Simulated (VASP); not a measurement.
## TaS2: phonons with PBE

The system is TaS2, a slab with vacuum.

```
Ta S
1.0
     3.33986    0.00000    0.00000
    -1.66993    2.89240    0.00000
     0.00000    0.00000   20.79048
Ta S
1 2
Direct
  0.00000 0.00000 0.50000
  0.33333 0.66667 0.42478
  0.33333 0.66667 0.57522
```

```
Program                : VASP 6.6.1
Task                   : phonons
Functional             : PBE
Potentials or basis    : VASP PAW PBE potentials, release 64 (Ta_pv, S)
Cutoff                 : 600 eV
k mesh                 : 6 × 6 × 1
Occupations            : gaussian, width 0.05 eV
Spin                   : no spin polarisation
Dipole correction      : yes
Further INCAR settings : ALGO = Fast; EDIFF = 1e-08; IBRION = 8; NSW = 1
```

The highest phonon frequency at Γ, LO-TO splitting left out is 389 cm⁻¹. The most unstable mode is 48i cm⁻¹.

Step by step:
```csv
step,energy change (eV),largest force (eV/Å),pressure (GPa),volume (Å³)
1,0.0000,0.0645,0.00,200.84
2,-0.0002,0.0087,-0.07,200.84
3,-0.0002,0.0009,-0.08,200.84
```

Phonon frequencies in cm⁻¹ (negative: imaginary):
| q point | frequencies |
| --- | --- |
| (0.000, 0.000, 0.000) | -48 0 0 217 217 252 252 337 389 |

Wall time 6.7 min on 1 thread of Intel(R) Xeon(R) Platinum 8559C (Emerald Rapids), on a shared host, peak memory 0.58 GiB.

Caveat: the k mesh is coarse (spacing up to 0.36 Å⁻¹), so the values aren't converged; some modes are imaginary. The run has no spin-orbit coupling, so splittings on Ta are missing.

Refining the calculation:

A setting needs another look in the VASP run above. The input combines linear response with the dipole correction (LDIPOL). VASP 6.6.1 accepts that, but its response along the slab's normal is then wrong, which can show as a false mode. The response step should run without the correction, or use finite differences.

The run was repeated with LDIPOL, IDIPOL and DIPOL removed from the response step, and nothing else changed.

|  | first run | second run |
| --- | --- | --- |
| lowest mode of the calculated cell (cm⁻¹) | -48 | 0 |
| highest mode of the calculated cell (cm⁻¹) | 389 | 389 |

A negative frequency stands for an imaginary one. With the change the lowest mode rises by 48 cm⁻¹. As far as this setting goes, the second run's values are the better ones. The other settings and the input cell are as before, and weren't tested.

Both runs used VASP 6.6.1, the later one in a build with local bug fixes that don't change this comparison. The second took 12 min on one core of an Intel Xeon Platinum 8375C, on a shared host.

The run was started with:

```sh
cat potpaw_PBE.64/Ta_pv/POTCAR potpaw_PBE.64/S/POTCAR > POTCAR
cp INCAR.step1 INCAR
mpirun -np 1 vasp_std > vasp.out
cp CONTCAR POSCAR
cp INCAR.step2 INCAR
mpirun -np 1 vasp_std > vasp.out
```
